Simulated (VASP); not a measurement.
MgSnO2, 4 atoms in the cell. Symmetry: P4/mmm, No. 123, tetragonal system. Conventional cell: a = 4.290 Å, b = 4.290 Å, c = 2.991 Å, α = 90.00°, β = 90.00°, γ = 90.00°. Mg (site symmetry 4/mmm) has 8 O at 2.62 Å and 2 Mg at 2.99 Å and 8 Sn at 3.38 Å within 3.4 Å. Sn (site symmetry 4/mmm) has 4 O at 2.15 Å within 2.8 Å. O (site symmetry mmm) has 2 Sn at 2.15 Å and 4 Mg at 2.62 Å within 2.8 Å. 

* Program: VASP 6.6.1
* Task: single point
* Functional: PBE
* Potentials or basis: VASP PAW PBE potentials, release 64 (Mg_sv, Sn_d, O)
* Cutoff: 600 eV
* k mesh: 4 × 4 × 6
* Occupations: gaussian, width 0.1 eV
* Spin: no spin polarisation
* Dipole correction: no
* Further INCAR settings: ALGO = Normal; EDIFF = 1e-06; NBANDS = 26

Potentials or basis: VASP PAW PBE potentials, release 64 (Mg_sv, Sn_d, O).

Command:

```bash
$ cat potpaw_PBE.64/Mg_sv/POTCAR potpaw_PBE.64/Sn_d/POTCAR potpaw_PBE.64/O/POTCAR > POTCAR
$ mpirun -np 1 vasp_std > vasp.out
```

Hardware: 1 thread of Intel(R) Xeon(R) Platinum 8488C (Sapphire Rapids), on a shared host.

How long does it take, and how much memory?

It took 26 s on 1 thread of Intel(R) Xeon(R) Platinum 8488C (Sapphire Rapids), on a shared host, peak memory 0.2 GiB. Counts: scf iterations 13, k points 24.

Checking the settings:

A setting needs another look in the VASP run above. ENCUT = 600 eV leaves little margin over the default cutoff (ENMAX) of the Mg_sv potential. An incomplete basis shows most in the stress, where it acts as a false pressure (Pulay stress), and so also in a relaxed cell. The usual choice for stresses is about 1.3 times the largest ENMAX.

So the calculation was run again with this line in the INCAR, all else as before:

```
ENCUT = 650
```

|  | first run | second run |
| --- | --- | --- |
| pressure (GPa) | 0.02 | -0.12 |

Here the changes are small in absolute terms, which could only be known by checking.

Both runs used VASP 6.6.1, the later one in a build with local bug fixes that don't change this comparison. The second took 20 s on one core of an Intel Xeon 6975P-C, on a shared host.
